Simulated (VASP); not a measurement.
# Al2BP3 (P4/mmm) in VASP: a series of runs

Runs on Al2BP3. Level: PBE. Tasks: relaxation of cell and atoms.

Program: VASP 6.6.1. These are calculated values, not measurements. Logs are shortened: lines on timing, memory, paths and dates and some standing lists are left out, and cuts for length are marked.

### Step 1. The cell of the first run

It takes space group P4/mmm (No. 123, tetragonal). Conventional cell: a = 3.115 Å, b = 3.115 Å, c = 9.548 Å, α = 90.00°, β = 90.00°, γ = 90.00°. Within 3.5 Å of Al (site symmetry 4mm) lie 8 P at 2.67 to 2.68 Å and 5 Al at 3.07 to 3.12 Å and 1 B at 3.24 Å. B (site symmetry 4/mmm) has 8 P at 2.80 Å and 4 B at 3.12 Å and 2 Al at 3.24 Å within 3.7 Å. P (site symmetry 4mm) has 4 Al at 2.67 Å and 4 B at 2.80 Å and 6 P at 3.04 to 3.47 Å within 3.5 Å. P (site symmetry 4/mmm) has 8 Al at 2.68 Å and 6 P at 3.04 to 3.12 Å within 3.5 Å.

### Step 2. Relaxation of cell and atoms, PBE

File INCAR:

```
ALGO = Normal
EDIFF = 1E-6
EDIFFG = -0.04
ENCUT = 600
GGA = PE
IBRION = 2
ISIF = 3
ISMEAR = 0
LASPH = T
LCHARG = F
LREAL = F
LWAVE = F
NELM = 60
NSW = 90
PREC = Accurate
SIGMA = 0.1
```

File KPOINTS:

```
k-points
0
Gamma
  6 6 2
```

File POSCAR:

```
Al2BP3
1.0
    3.1151694300      0.0000000000      0.0000000000
    0.0000000000      3.1151694300      0.0000000000
    0.0000000000      0.0000000000      9.5480958300
Al B P
2 1 3
Direct
    0.0000000000      0.0000000000      0.3392778000
    0.0000000000      0.0000000000      0.6607222000
    0.0000000000      0.0000000000      0.0000000000
    0.5000000000      0.5000000000      0.1817286000
    0.5000000000      0.5000000000      0.5000000000
    0.5000000000      0.5000000000      0.8182714000
```

Potentials or basis: VASP PAW PBE potentials, release 64 (Al, B, P).

On the command line:

```console
$ cat potpaw_PBE.64/Al/POTCAR potpaw_PBE.64/B/POTCAR potpaw_PBE.64/P/POTCAR > POTCAR
$ mpirun -np 1 vasp_std > vasp.out
```

OUTCAR:

```text
EDIFF = 1E-6
   EDIFFG = -0.04
   ENCUT = 600
   GGA = PE
   IBRION = 2
   ISIF = 3
   ISMEAR = 0
   LASPH = T
   LREAL = F
   NELM = 60
   NSW = 90
   PREC = Accurate

 ion  position               nearest neighbor table
   1  0.000  0.000  0.339-   4 2.67   4 2.67   4 2.67   4 2.67   5 2.68   5 2.68   5 2.68   5 2.68
                             2 3.07
   2  0.000  0.000  0.661-   6 2.67   6 2.67   6 2.67   6 2.67   5 2.68   5 2.68   5 2.68   5 2.68
                             1 3.07
   3  0.000  0.000  0.000-
   4  0.500  0.500  0.182-   1 2.67   1 2.67   1 2.67   1 2.67
   5  0.500  0.500  0.500-   1 2.68   2 2.68   1 2.68   2 2.68   1 2.68   2 2.68   1 2.68   2 2.68

   6  0.500  0.500  0.818-   2 2.67   2 2.67   2 2.67   2 2.67

  LATTYP: Found a simple tetragonal cell.
 ALAT       =     3.1151694300
 C/A-ratio  =     3.0650325912

  Lattice vectors:

 A1 = (   3.1151694300,   0.0000000000,   0.0000000000)
 A2 = (   0.0000000000,   3.1151694300,   0.0000000000)
 A3 = (   0.0000000000,   0.0000000000,   9.5480958300)

Analysis of symmetry for initial positions (statically):
=====================================================================
 Subroutine PRICEL returns:
 Original cell was already a primitive cell.

 Routine SETGRP: Setting up the symmetry group for a
 simple tetragonal supercell.

 Subroutine GETGRP returns: Found 16 space group operations
 (whereof 16 operations were pure point group operations)
 out of a pool of 16 trial point group operations.

The static configuration has the point symmetry D_4h.

Analysis of symmetry for dynamics (positions and initial velocities):
=====================================================================
 Subroutine PRICEL returns:
 Original cell was already a primitive cell.

 Routine SETGRP: Setting up the symmetry group for a
 simple tetragonal supercell.

 Subroutine GETGRP returns: Found 16 space group operations
 (whereof 16 operations were pure point group operations)
 out of a pool of 16 trial point group operations.

The dynamic configuration has the point symmetry D_4h.

 Subroutine INISYM returns: Found 16 space group operations
 (whereof 16 operations are pure point group operations),
 and found     1 'primitive' translations

----------------------------------------------------------------------------------------

                                     Primitive cell

  volume of cell :      92.6574

  direct lattice vectors                    reciprocal lattice vectors
     3.115169430  0.000000000  0.000000000     0.321009827  0.000000000  0.000000000
     0.000000000  3.115169430  0.000000000     0.000000000  0.321009827  0.000000000
     0.000000000  0.000000000  9.548095830     0.000000000  0.000000000  0.104732925

  length of vectors
     3.115169430  3.115169430  9.548095830     0.321009827  0.321009827  0.104732925

  position of ions in fractional coordinates (direct lattice)
     0.000000000  0.000000000  0.339277800
     0.000000000  0.000000000  0.660722200
     0.000000000  0.000000000  0.000000000
     0.500000000  0.500000000  0.181728600
     0.500000000  0.500000000  0.500000000
     0.500000000  0.500000000  0.818271400

  ion indices of the primitive-cell ions
   primitive index   ion index
                 1           1
                 2           2
                 3           3
                 4           4
                 5           5
                 6           6

----------------------------------------------------------------------------------------

 KPOINTS: k-points

Automatic generation of k-mesh.
 Grid dimensions read from file:
 generate k-points for:    6    6    2

 Generating k-lattice:

  Cartesian coordinates                     Fractional coordinates (reciprocal lattice)
     0.053501638  0.000000000  0.000000000     0.166666667  0.000000000  0.000000000
     0.000000000  0.053501638  0.000000000     0.000000000  0.166666667  0.000000000
     0.000000000  0.000000000  0.052366462     0.000000000  0.000000000  0.500000000

  Length of vectors
     0.053501638  0.053501638  0.052366462

  Shift w.r.t. Gamma in fractional coordinates (k-lattice)
     0.000000000  0.000000000  0.000000000

 Subroutine IBZKPT returns following result:
 ===========================================

 Found     20 irreducible k-points:

 Following reciprocal coordinates:
            Coordinates               Weight
  0.000000  0.000000  0.000000      1.000000
  0.166667  0.000000  0.000000      4.000000
  0.333333  0.000000  0.000000      4.000000
  0.500000  0.000000  0.000000      2.000000
  0.166667  0.166667  0.000000      4.000000
  0.333333  0.166667  0.000000      8.000000
[... 12 lines left out ...]
  0.500000  0.333333  0.500000      4.000000
  0.500000  0.500000  0.500000      1.000000
   k-points           NKPTS =     20   k-points in BZ     NKDIM =     20   number of bands    NBANDS=     16
   number of dos      NEDOS =    301   number of ions     NIONS =      6
   total plane-waves  NPLWV =  62720
   dimension x,y,z NGX =    28 NGY =   28 NGZ =   80
   dimension x,y,z NGXF=    56 NGYF=   56 NGZF=  160
   ions per type =               2   1   3
   NGX,Y,Z   is equivalent  to a cutoff of  14.94, 14.94, 13.93 a.u.
   NGXF,Y,Z  is equivalent  to a cutoff of  29.89, 29.89, 27.86 a.u.
 SYSTEM =  unknown system
   PREC   = accura    normal or accurate (medium, high low for compatibility)
   ISTART =      0    job   : 0-new  1-cont  2-samecut
   ICHARG =      2    charge: 1-file 2-atom 10-const
   ISPIN  =      1    spin polarized calculation?
   LNONCOLLINEAR =      F non collinear calculations
   LSORBIT =      F    spin-orbit coupling
   LASPH  =      T    aspherical Exc in radial PAW
   ENCUT  =  600.0 eV  44.10 Ry    6.64 a.u.   6.22  6.22 19.07*2*pi/ulx,y,z
   NELM   =     60;   NELMIN=  2; NELMDL= -5     # of ELM steps
   EDIFF  = 0.1E-05   stopping-criterion for ELM
   LREAL  =      F    real-space projection
   EDIFFG = -.4E-01   stopping-criterion for IOM
   NSW    =     90    number of steps for IOM
   IBRION =      2    ionic relax: 0-MD 1-quasi-New 2-CG
   NFREE  =      1    steps in history (QN), initial steepest desc. (CG)
   ISIF   =      3    stress and relaxation
   ISYM   =      2    0-nonsym 1-usesym 2-fastsym
   POTIM  = 0.5000    time-step for ionic-motion
   TEBEG  =    0.0;   TEEND  =   0.0 temperature during run
   PSTRESS=    0.0 pullay stress
   NELECT =      24.0000    total number of electrons
   NUPDOWN=      -1.0000    fix difference up-down
   EMIN   =  10.00;   EMAX   =-10.00  energy-range for DOS
   EFERMI =   0.00;   METHOD = LEGACY
   ISMEAR =     0;   SIGMA  =   0.10  broadening in eV -4-tet -1-fermi 0-gaus
   EFERMI_NEDOS =   21; number of points for ismear=-14 and -15
   IALGO  =     38    algorithm
   IMIX   =      4    mixing-type and parameters
     AMIX     =   0.40;   BMIX     =  1.00
     AMIX_MAG =   1.60;   BMIX_MAG =  1.00
  volume/ion in A,a.u.               =      15.44       104.21
  Fermi-wavevector in a.u.,A,eV,Ry     =   1.043563  1.972048 14.817058  1.089023
  Thomas-Fermi vector in A             =   2.178277
   LORBIT       =      0    0 simple, 1 ext, 2 COOP (PROOUT), +10 PAW based schemes
   GGA     = PE    functional components
   LHFCALC =     F    Hartree Fock is set to
   AEXX    =    0.0000 exact exchange contribution
   IVDW    =     0    specifies the selected vdW correction
   LEPSILON=     F    determine dielectric tensor
   LRPA    =     F    only Hartree local field effects (RPA)
 conjugate gradient relaxation of ions
 non-spin polarized calculation
 Gauss-broadening in eV      SIGMA  =   0.10
  energy-cutoff  :      600.00
  volume of cell :       92.66
 maximum number of plane-waves:      3128
 NGX is ok and might be reduce to    28
   NGX = 13   NGY = 13   NGZ = 39

--------------------------------------- Ionic step        1  -------------------------------------------

 number of electron      23.9999998 magnetization

 Free energy of the ion-electron system (eV)
  ---------------------------------------------------
  ext. energy  EPLUGINS =         0.00000000
  ---------------------------------------------------
  free energy    TOTEN  =       -25.83895444 eV

  energy without entropy =      -25.82558223  energy(sigma->0) =      -25.83226833

------------------------ aborting loop because EDIFF is reached ----------------------------------------

  FORCE on cell =-STRESS in cart. coord.  units (eV):
  Direction    XX          YY          ZZ          XY          YZ          ZX
  --------------------------------------------------------------------------------------
  -------------------------------------------------------------------------------------
  Total       -3.9275516     -3.9275516     -4.7364861      0.0000000      0.0000000     -0.0000000
  in kB      -67.9129139    -67.9129139    -81.9005344      0.0000000      0.0000000     -0.0000000
  external PRESSURE =     -72.5754541 kB  Pullay stress =       0.0000000 kB
[... 101 lines left out ...]
  FREE ENERGIE OF THE ION-ELECTRON SYSTEM (eV)
  ---------------------------------------------------
  free  energy   TOTEN  =       -26.1830547577 eV

  energy  without entropy=      -26.1681594224  energy(sigma->0) =      -26.17560709

 E-fermi :  10.1470     XC(G=0): -11.3884

 val. band max:       10.1206608593   @ k =   0.0000   0.0000   0.0000
 cond. band min:      10.1739404917   @ k =   0.3333   0.1667   0.5000
 fundamental gap:      0.0532796324
 Fermi energy:        10.1470363376

 k-point     1 :       0.0000    0.0000    0.0000
  band No.  band energies     occupation
      1      -6.5042      2.00000
      2      -3.9738      2.00000
      3      -3.1061      2.00000
      4       2.1641      2.00000
      5       2.7202      2.00000
      6       7.2155      2.00000
[... 357 lines left out ...]
      3       1.9675      2.00000
      4       1.9675      2.00000
      5       2.9752      2.00000
      6       3.7874      2.00000
[... 8 lines left out ...]
     15       8.4958      2.00000
     16       9.8867      1.99977

[... ionic steps 4 to 15 ...]

--------------------------------------- Ionic step       16  -------------------------------------------

 number of electron      24.0000001 magnetization

------------------------ aborting loop because EDIFF is reached ----------------------------------------
[... 75 lines left out ...]
--------------------------------------- Ionic step       18  -------------------------------------------

 number of electron      24.0000001 magnetization

 Free energy of the ion-electron system (eV)
  ---------------------------------------------------
  ext. energy  EPLUGINS =         0.00000000
  ---------------------------------------------------
  free energy    TOTEN  =       -27.23602524 eV

  energy without entropy =      -27.22679748  energy(sigma->0) =      -27.23141136

 E-fermi :   9.6078     XC(G=0): -11.2350

 val. band max:        9.5155212531   @ k =   0.0000   0.0000   0.5000
 cond. band min:       9.6133733545   @ k =   0.3333   0.1667   0.5000
 fundamental gap:      0.0978521014
 Fermi energy:         9.6077665688

 k-point     1 :       0.0000    0.0000    0.0000
  band No.  band energies     occupation
      1      -6.4777      2.00000
      2      -4.2205      2.00000
      3      -3.3821      2.00000
      4       1.8162      2.00000
      5       2.3046      2.00000
      6       7.0341      2.00000
[... 402 lines left out ...]
  FREE ENERGIE OF THE ION-ELECTRON SYSTEM (eV)
  ---------------------------------------------------
  free  energy   TOTEN  =       -27.2360252353 eV

  energy  without entropy=      -27.2267974775  energy(sigma->0) =      -27.23141136

 reached required accuracy - stopping structural energy minimisation
```

It took 4.4 min on 1 thread of Intel Xeon Platinum 8559C (Emerald Rapids), shared host; peak memory 0.26 GiB.

What came out:

* Free energy: -27.2360 eV
* Relaxed volume: 13.27 Å³/atom
* Relaxed cell: a = 3.012 Å, b = 3.012 Å, c = 8.779 Å, α = 90.00°, β = 90.00°, γ = 90.00°
* Space group after relaxing (to 0.05 Å): P4/mmm (No. 123)
* Energy gained by relaxing: 232.8 meV/atom
* Ionic steps: 18
* Pressure after relaxing: 0.0 GPa
* Largest force after relaxing: 0.020 eV/Å

Forces on the atoms (eV/Å):
```
Al   0.000  0.000  0.020
Al   0.000  0.000 -0.020
B    0.000  0.000  0.000
P    0.000  0.000  0.015
P    0.000  0.000  0.000
P    0.000  0.000 -0.015
```

Stress tensor (GPa, compression positive):
```
-0.07  0.00  0.00
 0.00 -0.07  0.00
 0.00  0.00  0.20
```

The path:
| step | energy change (eV) | largest force (eV/Å) | pressure (GPa) | volume (Å³) |
| --- | --- | --- | --- | --- |
| 1 | 0.0000 | 0.7979 | -7.26 | 92.66 |
| 2 | -0.3288 | 1.2874 | -0.03 | 83.59 |
| 3 | -0.3441 | 1.4211 | 2.78 | 81.21 |
| 4 | -0.6105 | 1.4497 | 3.15 | 79.51 |
| 5 | -1.2135 | 0.8829 | 7.00 | 74.55 |
| 6 | 51.4417 | 208.4605 | 209.41 | 65.13 |
| 7 | -1.1037 | 1.4433 | 7.36 | 74.42 |
| 8 | 0.9118 | 11.2509 | 31.03 | 69.69 |
| 9 | -1.1263 | 1.2615 | 8.02 | 74.00 |
| 10 | -1.1390 | 0.6011 | 12.04 | 72.45 |
| 11 | -1.1748 | 0.7468 | 9.42 | 73.32 |
| 12 | -1.2995 | 1.3546 | 3.31 | 78.09 |
| 13 | -1.3322 | 0.8151 | 4.72 | 76.68 |
| 14 | -1.3926 | 0.0895 | -1.01 | 80.39 |
| 15 | -1.3963 | 0.0539 | 0.03 | 79.64 |
| 16 | -1.3963 | 0.0665 | 0.12 | 79.58 |
| 17 | -1.3968 | 0.0450 | 0.08 | 79.61 |
| 18 | -1.3971 | 0.0199 | 0.02 | 79.64 |

Final structure:
```
Al B P
1.0
     3.01192    0.00000    0.00000
     0.00000    3.01192    0.00000
     0.00000    0.00000    8.77899
Al B P
2 1 3
Cartesian
  0.0000 0.0000 2.7839
  0.0000 0.0000 5.9951
  0.0000 0.0000 0.0000
  1.5060 1.5060 1.1221
  1.5060 1.5060 4.3895
  1.5060 1.5060 7.6569
```

Caveat: the bands computed are all filled at some k points, so no gap is given.

### Step 3. Relaxation of cell and atoms, PBE

This run uses another cell than the first one, of 13.29 Å³/atom, 0.861 times its volume.

File INCAR:

```
  ALGO = Normal
  EDIFF = 1E-6
  EDIFFG = -0.01
  ENCUT = 600
  GGA = PE
  IBRION = 2
  ISIF = 3
  ISMEAR = 0
  LASPH = True
  LCHARG = False
  LREAL = False
  LWAVE = False
  NELM = 80
  NSW = 100
  PREC = Accurate
  SIGMA = 0.1
```

File KPOINTS:

```
k-points
0
Gamma
  12 12 4
```

File POSCAR:

```
Al2BP3
1.0
    3.0131248833      0.0000000000      0.0000000000
    0.0000000000      3.0131248833      0.0000000000
    0.0000000000      0.0000000000      8.7828453742
Al B P
2 1 3
Direct
    0.0000000000      0.0000000000      0.3176250105
    0.0000000000      0.0000000000      0.6823749895
    0.0000000000      0.0000000000      0.0000000000
    0.5000000000      0.5000000000      0.1282382924
    0.5000000000      0.5000000000      0.5000000000
    0.5000000000      0.5000000000      0.8717617076
```

Potentials or basis: VASP PAW PBE potentials, release 64 (Al, B, P).

On the command line:

```console
$ cat potpaw_PBE.64/Al/POTCAR potpaw_PBE.64/B/POTCAR potpaw_PBE.64/P/POTCAR > POTCAR
$ mpirun -np 1 vasp_std > vasp.out
```

Wall time 7.5 min (1 thread of Intel Xeon Platinum 8559C (Emerald Rapids), shared host); peak memory 0.29 GiB.

Results (log left out):

```yaml
Free_energy: -27.1020 eV
Relaxed_volume: 13.33 Å³/atom
Relaxed_cell: a = 2.969 Å, b = 2.969 Å, c = 9.071 Å, α = 90.00°, β = 90.00°, γ = 90.00°
Space_group_after_relaxing_to_0.05_Å: P4/mmm (No. 123)
Energy_gained_by_relaxing: 4.1 meV/atom
Ionic_steps: 25
Pressure_after_relaxing: 0.0 GPa
Largest_force_after_relaxing: 0.009 eV/Å
```

Forces on the atoms (eV/Å):
```
Al   0.000  0.000 -0.009
Al   0.000  0.000  0.009
B    0.000  0.000  0.000
P    0.000  0.000 -0.006
P    0.000  0.000  0.000
P    0.000  0.000  0.006
```

Stress tensor (GPa, compression positive):
```
 0.05  0.00  0.00
 0.00  0.05  0.00
 0.00  0.00 -0.08
```

Step by step:
```csv
step,energy change (eV),largest force (eV/Å),pressure (GPa),volume (Å³)
1,0.0000,0.2757,-0.27,79.74
2,-0.0056,0.0950,0.34,79.48
3,-0.0061,0.0620,0.60,79.39
4,-0.0080,0.0502,0.10,79.92
5,-0.0082,0.0451,-0.11,80.15
6,-0.0088,0.0359,-0.15,80.12
7,-0.0116,0.0133,-0.25,80.06
8,-0.0158,0.0447,-0.11,79.93
9,-0.0184,0.1686,0.51,79.64
10,-0.0180,0.0838,0.11,79.82
11,-0.0194,0.1239,0.32,79.73
12,-0.0195,0.1371,0.38,79.71
13,-0.0196,0.1389,0.39,79.71
14,-0.0197,0.1447,0.39,79.72
15,-0.0200,0.1409,0.38,79.74
16,-0.0206,0.1302,0.30,79.80
17,-0.0217,0.1094,0.16,79.91
18,-0.0231,0.0712,-0.11,80.12
19,-0.0233,0.0276,-0.65,80.56
20,-0.0236,0.0363,-0.43,80.38
21,-0.0241,0.0261,-0.28,80.26
22,-0.0244,0.0286,0.00,80.04
23,-0.0245,0.0187,0.00,80.02
24,-0.0245,0.0111,0.01,79.98
25,-0.0245,0.0086,0.01,79.98
```

Final structure:
```cif
data_structure
_symmetry_space_group_name_H-M 'P 1'
_symmetry_Int_Tables_number 1
_cell_length_a 2.9694
_cell_length_b 2.9694
_cell_length_c 9.0706
_cell_angle_alpha 90.000
_cell_angle_beta 90.000
_cell_angle_gamma 90.000
_cell_volume 79.98
loop_
_atom_site_label
_atom_site_type_symbol
_atom_site_fract_x
_atom_site_fract_y
_atom_site_fract_z
_atom_site_occupancy
Al1 Al 0.00000 0.00000 0.32417 1
Al2 Al 0.00000 0.00000 0.67583 1
B1 B 0.00000 0.00000 0.00000 1
P1 P 0.50000 0.50000 0.12496 1
P2 P 0.50000 0.50000 0.50000 1
P3 P 0.50000 0.50000 0.87504 1
```

Levels at points of the mesh, in eV from the Fermi level:
| k point | band 8 | band 9 | band 10 | band 11 | band 12 | band 13 | band 14 | band 15 | band 16 |
| --- | --- | --- | --- | --- | --- | --- | --- | --- | --- |
| (0.00, 0.00, 0.00) | -0.73 | -0.08 | 0.38 | 0.38 | 1.15 | 1.56 | 1.56 | 3.25 | 3.35 |
| (0.50, 0.00, 0.00) | -4.62 | -2.52 | -2.27 | 0.95 | 1.86 | 2.17 | 2.28 | 3.25 | 3.43 |
| (0.50, 0.50, 0.00) | -5.59 | -4.26 | -4.26 | -3.06 | -2.63 | -2.53 | -1.89 | 0.45 | 0.45 |
| (0.00, 0.00, 0.50) | -2.19 | -0.07 | 0.25 | 0.25 | 1.84 | 1.84 | 2.54 | 3.67 | 3.69 |
| (0.50, 0.00, 0.50) | -4.32 | -2.62 | -0.16 | 0.89 | 0.98 | 1.18 | 1.86 | 2.12 | 3.44 |
| (0.50, 0.50, 0.50) | -5.68 | -4.07 | -3.65 | -3.65 | -3.18 | -1.67 | -1.40 | -1.40 | -0.47 |

Caveat: the bands computed are all filled at some k points, so no gap is given.

Checking the settings:

There is a warning in the output of the VASP runs behind these results:

```
Your highest band is occupied at some k-points! Unless you are
performing a calculation for an insulator or semiconductor, without
unoccupied bands, you have included TOO FEW BANDS!! Please increase
the parameter NBANDS in file INCAR to ensure that the highest band
is unoccupied at all k-points. It is always recommended to include
a few unoccupied bands to accelerate the convergence of
molecular-dynamics runs (even for insulators or semiconductors),
since the presence of unoccupied bands improves wavefunction
prediction and helps to suppress 'band-crossings'.
```

With so few bands the highest one wasn't always empty. A run without an empty band can't tell whether further states should be occupied, and if they should, its results are off.

Each run in the table below was done again with the change shown and all else as before. The warning no longer appears.

| run | change | quantity | first run | second run |
| --- | --- | --- | --- | --- |
| Al2BP3, PBE, 6×6×2 mesh | NBANDS default → 23 | relaxed volume per atom (Å³) | 13.27 | 13.27 |
| Al2BP3, PBE, 12×12×4 mesh | NBANDS default → 23 | relaxed volume per atom (Å³) | 13.33 | 13.33 |

The values in the table hardly move, which could only be known by checking.

All runs used VASP 6.6.1, the later ones in a build with local bug fixes. The second runs took 6.0 min to 21 min each on one core of an Intel Xeon, on a shared host.
